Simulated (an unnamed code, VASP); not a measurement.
# In: VASP beside the unnamed code, part 2 of 2

Aim: how closely do two programs agree when they are given the same cell, functional and k mesh? The cell is taken from a series of runs on this material, whose earlier steps may have relaxed, scaled, displaced or heated it; both programs get it as it stands.

VASP 6.6.1 and the unnamed code.

So far: The structure; VASP: elastic constants, PBEsol.

## Step 3: unnamed code: elastic constants, PBEsol

Level of this step: the unnamed code beside VASP: Kohn-Sham DFT, plane waves, PBEsol (unnamed code).

The unnamed code runs on its PAW soft_1 files.

The same cell, functional, mesh and smearing now go to the unnamed code, which takes its cutoff from its data sets.

Input file input.yaml:

```yaml
crystal:
  lattice:
    - [-1.62547, 1.62547, 2.4737]
    - [1.62547, -1.62547, 2.4737]
    - [1.62547, 1.62547, -2.4737]
  atoms:
    - { symbol: In, position: [0.0, 0.0, 0.0] }
kpoints:
  mp_grid: { grid: [22, 22, 22] }
hamiltonian:
  xc: pbesol
  pseudopotentials: { kind: paw, paw: { folder: soft_1 }, xc_functional: pbe }
scf:
  occupations: { method: fermi_dirac, width: 0.15 }
output:
  forces: true
  stress: true
  eigenvalues: true
elastic:
  mode: relaxed_ion
  amplitude: 0.01
```

Run with:

```
$ dft run input.yaml --threads 8 --pin off --max-ram 15360MiB --backend cpu --events-out ev --progress --plain --runs-dir out
```

Numbers of over 12 decimals in the logs are rounded to 6 here.

Log:

```text
band count auto-derived: 12 (N_el = 13.0; filled up to band 7; 11 by the electrons, moments and atoms)
Engine: dft, aarch64-unknown-linux-gnu
Pseudopotentials: kind: paw
Pseudopotential: In, paw, valence charge 13, recommended cutoff 420 eV (normal), soft_1/In.paw
Functional definition: PBEsol
  exchange = pbesol_x
  correlation = pbesol_c
Crystal: 1 atoms, lattice volume = 26.144 Å³
Basis set: ecut = 420 eV, 533 PW (Γ), exchange–correlation on 48×48×48 points (8 copies of the dense FFT grid, shifted against one another)
Bands: 12, of which v1, the nominal top of the filled ones, is band 7 counted from 1 (6 counted from 0)
Symmetry: 16 space group operations
Space group: I4/mmm (ITA 139), of the structure as read, at distance tolerance 3.0e-5 Å
k-points: 834 of 10648
Non-local potential: In, projectors of the file, l = 0: 2, l = 1: 2, l = 2: 2, l = 3: 1
PAW form: soft (Blöchl's): semilocal exchange-correlation on the pseudo side does not see the compensation charge
PAW frozen core: In, regenerated for the run's functional, and the local potential with it (the file was generated under x = pbe(κ = 0.804, μ = 0.219515), c = pbe(β = 0.066725))
PAW one-centre angular grid: In, 590 points (default); XC on 64 Gauss nodes
Initial density: superposition of atomic densities (chi_scale 0.1, normalization cell)
Initial wavefunctions: pseudopotential atomic-orbital guess
Functional: x = pbesol(κ = 0.804, μ = 0.123457), c = pbesol(β = 0.046)
SCF iter   1: F=—  HF=-5525.522647 eV  |F-HF|=—  |Δ(HF+E_count)|=         —  Δρ=1.55e-2  dr2=8.82e-2  ethr=3.10e-3  ⟨swp⟩=5.2  Hψ=61854  notcnv=0
preconditioner: auto → none  [metal: Δε(μ)=0.018 eV  Ē_g=20.733 eV  σ=0.150 eV  W_gap=0.03  n_scr=8 (ndim 8)  ℏωp=26.2 eV  f_vac=0.000  D(μ)=0.44/eV (n_scr^D=0)  sad-step TF]
SCF iter   2: F=—  HF=-5525.492015 eV  |F-HF|=—  |Δ(HF+E_count)|=   3.06e-2  Δρ=9.38e-3  dr2=2.73e-2  ethr=6.79e-4  ⟨swp⟩=2.1  Hψ=19838  notcnv=0  defer=348
SCF iter   3: F=—  HF=-5525.485296 eV  |F-HF|=—  |Δ(HF+E_count)|=   6.72e-3  Δρ=1.69e-3  dr2=6.62e-4  ethr=2.10e-4  ⟨swp⟩=2.0  Hψ=14807  notcnv=0  defer=348
SCF iter   4: F=—  HF=-5525.485211 eV  |F-HF|=—  |Δ(HF+E_count)|=   8.49e-5  Δρ=6.99e-5  dr2=4.31e-7  ethr=5.09e-6  ⟨swp⟩=1.7  Hψ=15125  notcnv=0  defer=394
SCF iter   5: F=—  HF=-5525.485212 eV  |F-HF|=—  |Δ(HF+E_count)|=   1.31e-6  Δρ=7.43e-6  dr2=6.58e-9  ethr=3.31e-9  ⟨swp⟩=2.3  Hψ=15308  notcnv=0  defer=394
SCF iter   6: F=—  HF=-5525.485212 eV  |F-HF|=—  |Δ(HF+E_count)|=   5.33e-9  Δρ=1.51e-6  dr2=4.75e-10  ethr=5.06e-11  ⟨swp⟩=2.0  Hψ=14691  notcnv=0  defer=394
SCF iter   7: F=—  HF=-5525.485212 eV  |F-HF|=—  |Δ(HF+E_count)|=  2.85e-10  Δρ=6.24e-8  dr2=4.70e-13  ethr=3.66e-12  ⟨swp⟩=2.1  Hψ=14514  notcnv=0  defer=394
SCF iter   8: F=-5525.485212 eV  HF=-5525.485212 eV  |F-HF|=9.09e-13  |Δ(HF+E_count)|=  1.82e-12  Δρ=2.70e-9  dr2=1.27e-15  ethr=1.00e-12  ⟨swp⟩=6.7  Hψ=36452  notcnv=0
SCF 1 converged in 8 iterations: F = -5525.485212 eV  dr2 = 1.27e-15
  greatest PAW one-centre occupation: 0.982 electrons in one spin orbital (limit 2), on the In atom at site 0 (counted from 0), in its partial waves of l = 2
Crystal: 1 atoms, lattice volume = 25.621 Å³
Basis set: ecut = 420 eV, 505 PW (Γ), exchange–correlation on 48×48×48 points (8 copies of the dense FFT grid, shifted against one another)
Symmetry: 8 space group operations
k-points: 1530 of 10648
Initial density: handed on by an earlier stage of this run
Initial wavefunctions: those handed on with the density
iter 1 solved again at ethr=1.43e-6 eV; its pass at ethr=3.10e-3 eV (dr2=1.86e-4 eV) is discarded
SCF iter   1: F=—  HF=-5525.486125 eV  |F-HF|=—  |Δ(HF+E_count)|=         —  Δρ=7.28e-4  dr2=1.78e-4  ethr=1.43e-6  ⟨swp⟩=2.0  Hψ=159337  notcnv=0  defer=414
preconditioner: auto → none  [metal: Δε(μ)=0.007 eV  Ē_g=21.290 eV  σ=0.150 eV  W_gap=0.01  n_scr=8 (ndim 8)  ℏωp=26.5 eV  f_vac=0.000  D(μ)=0.44/eV (n_scr^D=0)]
[...]
SCF 14 converged in 6 iterations: F = -5525.485084 eV  dr2 = 7.80e-14
[...]
SCF iter   5: F=—  HF=-5525.485084 eV  |F-HF|=—  |Δ(HF+E_count)|=  3.91e-11  Δρ=5.06e-8  dr2=2.43e-13  ethr=3.65e-13 (applied; sched 1.00e-12)  ⟨swp⟩=1.9  Hψ=23492  notcnv=0  defer=314
SCF iter   6: F=-5525.485084 eV  HF=-5525.485084 eV  |F-HF|=9.09e-13  |Δ(HF+E_count)|=  1.82e-12  Δρ=4.33e-9  dr2=1.81e-15  ethr=1.00e-12  ⟨swp⟩=4.0  Hψ=47464  notcnv=0
SCF 15 converged in 6 iterations: F = -5525.485084 eV  dr2 = 1.81e-15
SCF iter   1: F=—  HF=-5525.485179 eV  |F-HF|=—  |Δ(HF+E_count)|=         —  Δρ=7.37e-6  dr2=3.54e-10  ethr=1.00e-12  ⟨swp⟩=10.2  Hψ=155410  notcnv=0  defer=81
preconditioner: auto → none  [metal: Δε(μ)=0.006 eV  Ē_g=21.169 eV  σ=0.150 eV  W_gap=0.01  n_scr=8 (ndim 8)  ℏωp=26.2 eV  f_vac=0.000  D(μ)=0.45/eV (n_scr^D=0)]
SCF iter   2: F=—  HF=-5525.485179 eV  |F-HF|=—  |Δ(HF+E_count)|=   8.07e-9  Δρ=3.68e-6  dr2=8.44e-11  ethr=1.00e-12  ⟨swp⟩=1.0  Hψ=30619  notcnv=0  defer=81
SCF iter   3: F=—  HF=-5525.485179 eV  |F-HF|=—  |Δ(HF+E_count)|=   2.70e-9  Δρ=6.62e-8  dr2=2.62e-13  ethr=6.49e-13 (applied; sched 1.00e-12)  ⟨swp⟩=1.0  Hψ=17665  notcnv=0  defer=93
[...]
Free energy (F): -5525.485212 eV
Harris-Foulkes:  -5525.485212 eV  (|F-HF|=9.09e-13)
Internal energy: -5525.451798 eV  (E = F + TS)
E sigma→0 (E₀):  -5525.468505 eV
Entropy (-TS):   -0.033414 eV (-33.414 meV/atom)
Fermi energy:    10.166027 eV
--- Per-component energies (eV) ---
  E_band       = -23.680604
  E_kinetic    = 216.826165
  E_local      = -1012.550822  (includes V_loc(G=0)·N_el)
  E_nonlocal   = 328.017957
  E_hartree    = 403.639776
  E_xc         = -142.612840
  E_vxc        = -90.600587  (∫ρ·V_xc dr)
  E_paw        = -4135.040922  (= ΣΔE_a)
  E_vpaw       = -272.653002  (= ΣTr[D̂ρ^β])
  E_aug_tail   = 0.000132  (compensation charges beyond the density's cutoff)
  E_ewald      = -1183.967147
  E_core_change = 0.235903  (= ΣΔE_core)
  E_smearing   = -0.033414  (= −TS)
  E_closure    = -0.000000  (closes the sum)
  Σ components = -5525.485212   (vs F -5525.485212, Δ=0.00e0)
--- Forces (eV/Å), atoms counted from 1 ---
  atom   1  In    -0.00000000     0.00000000     0.00000000
  max |Σ_I F_I| component: 2.47e-32 eV/Å
--- Stress (GPa, compression-positive) ---
       -0.863167      -0.000000      -0.000000
       -0.000000      -0.863167       0.000000
       -0.000000       0.000000      -0.894263
  P = ⅓ Tr σ = -0.8735 GPa (-8.735 kbar)
--- Band table (eV; the first three rows and the last of 834) ---
  k-point 0: bands = [... 3 lower, -4.2604, -4.1563, 0.6059, 20.6955, 20.6955, 20.8676, 21.7423, 24.1241, ... 1 higher]
  k-point 1: bands = [... 3 lower, -4.2579, -4.1602, 0.6691, 20.2529, 20.4284, 20.4471, 21.4207, 24.6298, ... 1 higher]
  k-point 2: bands = [... 3 lower, -4.2520, -4.1707, 0.8593, 19.3310, 19.5220, 19.8424, 20.7828, 25.4590, ... 1 higher]
  k-point 833: bands = [... 3 lower, -4.0198, -4.0198, 7.2285, 7.4877, 14.8876, 14.8876, 18.3560, 18.3740, ... 1 higher]
--- Elastic constants: 4 strain directions × 4 members + reference (group order 16) ---
  dense FFT box of the reference and of every strained cell: 24×24×24
  strains applied: 11, 33, 23, 12; error gains: componentwise 1.00 (the most a stress slope's error grows in a printed constant), spectral 1.41 (1 for all six strains in a standard setting)
  C = ∂σ_k/∂η_j (tension-positive GPa; Voigt order 11 22 33 23 13 12):
        55.147     26.035     38.065      0.000     -0.000      0.000
        26.035     55.147     38.065      0.000     -0.000      0.000
        38.044     38.044     42.136      0.000     -0.000      0.000
         0.000     -0.000     -0.000      7.021      0.000      0.000
        -0.000      0.000     -0.000      0.000      7.021      0.000
         0.000     -0.000     -0.000      0.000     -0.000      4.576
  reference stress σ⁰ (GPa):      0.863      0.863      0.894     -0.000      0.000      0.000
  C* (energy form; C + prestress term) asymmetry max|C*_kj − C*_jk| = 1.071e-2 GPa — a small one proves nothing (zero by symmetry where the batch's group is 432, −43m or m−3m); a large one is finite-difference/SCF noise where every solve meets its electron count
  moduli (Voigt/Reuss/Hill, GPa): K = 39.64/39.62/39.63   G = 7.08/4.88/5.98   E = 17.07   ν = 0.428
  mechanically stable: yes (min eigenvalue of sym C = 4.41 GPa)
  strain η (Voigt 11):  stress-route row diagonal C_11 = 55.15 GPa, energy-path curvature d²(F+E_count+ΔE)/dδ²/Ω₀ = 55.15 GPa
    cells at ±δ against ±2δ: C11 55.23 and 55.48 GPa, apart by 0.45 % of the column's largest entry
         δ    σ_11 (GPa)             F (eV)   n_scf  n_hpsi   n_pw
    -2.000e-2      -0.3796       -5525.4860782       7  364770    519   relax 0 steps, max|allowed force component| 0.00e0 eV/Å
    -1.000e-2       0.2774       -5525.4861518       4  301650    524   relax 0 steps, max|allowed force component| 0.00e0 eV/Å
     1.000e-2       1.3820       -5525.4833724       4  310757    539   relax 0 steps, max|allowed force component| 0.00e0 eV/Å
     2.000e-2       1.8396       -5525.4807365       6  320574    541   relax 0 steps, max|allowed force component| 0.00e0 eV/Å
  strain η (Voigt 33):  stress-route row diagonal C_33 = 42.14 GPa, energy-path curvature d²(F+E_count+ΔE)/dδ²/Ω₀ = 42.12 GPa
    cells at ±δ against ±2δ: C33 42.26 and 42.65 GPa, apart by 0.92 % of the column's largest entry
         δ    σ_33 (GPa)             F (eV)   n_scf  n_hpsi   n_pw
    -2.000e-2       0.0053       -5525.4867094       6  191442    533   relax 0 steps, max|allowed force component| 0.00e0 eV/Å
    -1.000e-2       0.4637       -5525.4863224       4  156233    533   relax 0 steps, max|allowed force component| 0.00e0 eV/Å
     1.000e-2       1.3090       -5525.4834137       4  155814    541   relax 0 steps, max|allowed force component| 0.00e0 eV/Å
     2.000e-2       1.7113       -5525.4809483       6  173784    549   relax 0 steps, max|allowed force component| 0.00e0 eV/Å
  strain η (Voigt 23):  stress-route row diagonal C_44 = 7.02 GPa, energy-path curvature d²(F+E_count+ΔE)/dδ²/Ω₀ = 6.58 GPa
    cells at ±δ against ±2δ: C44 7.02 and 7.01 GPa, apart by 0.08 % of the column's largest entry
         δ    σ_23 (GPa)             F (eV)   n_scf  n_hpsi   n_pw
    -2.000e-2      -0.1403       -5525.4849976       7  649666    533   relax 0 steps, max|allowed force component| 0.00e0 eV/Å
    -1.000e-2      -0.0702       -5525.4851587       3  511005    534   relax 0 steps, max|allowed force component| 0.00e0 eV/Å
     1.000e-2       0.0702       -5525.4851587       4  510186    534   relax 0 steps, max|allowed force component| 0.00e0 eV/Å
     2.000e-2       0.1403       -5525.4849976       5  564578    533   relax 0 steps, max|allowed force component| 0.00e0 eV/Å
  strain η (Voigt 12):  stress-route row diagonal C_66 = 4.58 GPa, energy-path curvature d²(F+E_count+ΔE)/dδ²/Ω₀ = 4.15 GPa
    cells at ±δ against ±2δ: C66 4.47 and 4.15 GPa, apart by 6.98 % of the column's largest entry
         δ    σ_12 (GPa)             F (eV)   n_scf  n_hpsi   n_pw
    -2.000e-2      -0.0830       -5525.4850840       6  342975    531   relax 0 steps, max|allowed force component| 0.00e0 eV/Å
    -1.000e-2      -0.0447       -5525.4851791       4  287290    533   relax 0 steps, max|allowed force component| 0.00e0 eV/Å
     1.000e-2       0.0447       -5525.4851791       4  282919    533   relax 0 steps, max|allowed force component| 0.00e0 eV/Å
     2.000e-2       0.0830       -5525.4850840       6  299828    531   relax 0 steps, max|allowed force component| 0.00e0 eV/Å
[key lines of the parts left out:]
SCF converged after 8 iterations
```

Elapsed: 55 s, on 8 threads of Arm Neoverse V2, shared host; peak memory 1.1 GiB.

## Step 4: Side by side

Known differences besides the potentials themselves: the cutoff is 420 eV in the unnamed code and 500 eV in VASP; the unnamed code makes its cores anew for this functional, VASP keeps those of its PBE data sets; VASP takes each elastic constant from one size of strain, the unnamed code from those that its log lists. Total energies have different zeros and are not compared.

Compared:

| quantity | unnamed code | VASP | difference |
| --- | --- | --- | --- |
| C11 (GPa) | 55.1 | 55.9 | -1.31 % |
| C22 (GPa) | 55.1 | 55.9 | -1.31 % |
| C33 (GPa) | 42.1 | 43.0 | -2.05 % |
| C12 (GPa) | 26.0 | 26.8 | -2.67 % |
| C13 (GPa) | 38.1 | 38.8 | -1.82 % |
| C23 (GPa) | 38.1 | 38.8 | -1.82 % |
| C44 (GPa) | 7.0 | 7.2 | -1.80 % |
| C55 (GPa) | 7.0 | 7.2 | -1.80 % |
| C66 (GPa) | 4.6 | 4.3 | +5.19 % |

## Step 5: Outcome

| Property | Result |
| --- | --- |
| difference in C66 (elastic constants, PBEsol) | 5.2 % |

**Reading.** The difference in C66 is 5.2 % (elastic constants, PBEsol), at about the 5 % picked in this series as the mark of a large difference. How closely two codes agree says nothing of how well the functional describes the real material.

## Going back: elastic constants of a cell under stress

The input and log of the run discussed here aren't shown above.

The cell of VASP's elastic run of In at PBEsol isn't at equilibrium: it stands at a pressure of -0.9 GPa. IBRION = 6 differentiates the stress times the volume, which gives the slope of stress against strain only at zero stress. Otherwise the constants that change the volume, C11 to C33, come out too low in a compressed cell and too high in a stretched one, each by about the size of the stress along its axis, and VASP doesn't warn of it.

The slopes can be measured directly. The cell is stretched and compressed by 1 % along x, y and z, the atoms are relaxed in each of the six cells, and the stresses are differenced. Six more cells at 0.5 % test the step. Changes to INCAR:

```diff
-ISIF = 3
+ISIF = 2
-IBRION = 6
+IBRION = 2
-NFREE = 2
-POTIM = 0.015
-NSW = 1
+NSW = 40
-KPAR = 2
+KPAR = 4
+EDIFFG = -0.002
```

KPAR shares the k points among the ranks. The first run was on 2 MPI ranks of AMD EPYC 9R45 (Zen 5), shared host. The new runs used another build of VASP 6.6.1, on 4 MPI ranks of AMD EPYC (Zen 4) in a virtual machine, shared host. In GPa, with Cij and Cji averaged:

| constant | first run | from ±1 % | from ±0.5 % | unnamed code |
| --- | --- | --- | --- | --- |
| C11 | 55.9 | 55.6 | 55.5 | 55.1 |
| C12 | 26.8 | 26.2 | 26.2 | 26.0 |
| C13 | 38.8 | 38.1 | 38.2 | 38.1 |
| C33 | 43.0 | 42.3 | 42.3 | 42.1 |
| mean of the nine (Voigt bulk modulus) | 40.4 | 39.8 | 39.8 | 39.6 |

Halving the strain moves no constant by more than 0.1 GPa. On average the direct constants lie 0.6 GPa below the first ones, where the pressure alone would put them 0.9 GPa below. The unnamed code's mean less VASP's goes from -0.7 to -0.2 GPa. The shear constants weren't repeated. Relaxing the cell to zero stress before an elastic run avoids the question.

[Lines on the potential files, build, host, timing and source positions are cut from VASP's logs without a mark.]

[Logs are printed without paths, hosts, clocks, repeated set-up lines and the standing remarks that a program may print on its own settings, such as how far it seeks lower states.]

[Hosts, paths, dates, database ids (printed as entryN), source tags and the programs' standing remarks are cut or masked in the printed files.]
